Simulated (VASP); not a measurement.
Here is a VASP 6.6.1 calculation.

File INCAR:

```
PREC     = Accurate       # precision mode
ENCUT    = 520            # plane-wave cutoff, eV
EDIFF    = 1E-8           # SCF threshold, eV
ISMEAR   = 0              # smearing method
SIGMA    = 0.01           # smearing width, eV
LREAL    = F              # projectors in reciprocal space
LASPH    = T              # aspherical terms in the spheres
NELM     = 80             # most SCF steps
ALGO     = Normal         # electronic algorithm
ISIF     = 2              # what is computed and relaxed
LWAVE    = F              # write WAVECAR
LCHARG   = F              # write CHGCAR
METAGGA  = R2SCAN         # meta-GGA
LMIXTAU  = T            
LCALCEPS = T
```

File KPOINTS:

```
regular mesh
0
Gamma
  6 6 6
```

The input POSCAR:

```
Mg2C
1.0
    0.0000000000      2.7109426128      2.7109426128
    2.7109426128      0.0000000000      2.7109426128
    2.7109426128      2.7109426128      0.0000000000
C Mg
1 2
Direct
    0.0000000000      0.0000000000      0.0000000000
    0.2500000000      0.2500000000      0.2500000000
    0.7500000000      0.7500000000      0.7500000000
```

Potentials or basis: VASP PAW PBE potentials, release 64 (C, Mg).

The run is started by

```sh
$ cat potpaw_PBE.64/C/POTCAR potpaw_PBE.64/Mg/POTCAR > POTCAR
$ mpirun -np 1 vasp_std > vasp.out
```

Task: What does it give for the electronic dielectric tensor (diagonal)?

Result: 7.55.

Task: Estimate the Born charges (mean of the diagonal).

Result: C -3.11; Mg +1.55 e.

Task: Predict the band gap on the k mesh.

Result: 1.11 eV (least direct gap 1.95 eV).

Electronic dielectric tensor:
```
7.55 0.00 0.00
0.00 7.55 0.00
0.00 0.00 7.55
```

Caveat: the structure was generated, so it needn't be the stable form of Mg2C. A k mesh can miss the band edges.

The VASP run behind this (3 atoms in its input) took 40 min of wall time on one MPI rank of Intel Xeon 8259CL. The host was shared with other jobs, which can slow a run.

A closer look at the VASP input:

There is a warning in the output of the VASP run above:

```
One or more components of EFIELD_PEAD are too large for comfort. In
all probability, you are too near to the onset of Zener tunneling.
Possible SOLUTIONS:
) Choose a smaller electric field.
) Use a less dense grid of k-points.
```

The finite field is too strong for this gap and k mesh. Near the onset of Zener tunnelling the polarised state is no longer stable, and the response needn't be linear. A weaker field also needs a tight EDIFF, as the signal shrinks with it.

The run was repeated with this line in the INCAR, and nothing else changed:

```
EFIELD_PEAD = 0.002 0.002 0.002
```

The warning no longer appears.

|  | first run | second run |
| --- | --- | --- |
| electronic dielectric constant, mean of the diagonal | 7.55 | 7.57 |
| largest Born charge in size, mean of the diagonal (e) | 3.11 | 3.21 |

With the change the largest Born charge rises by 0.10 e. The weaker field's signal is nearer the noise of the electronic convergence, so the difference is a guide to the uncertainty rather than a correction.

Both runs used VASP 6.6.1, the later one in a build with local bug fixes that don't change this comparison. The second took 9.7 min on one core of an Intel Xeon Platinum 8375C, on a shared host.
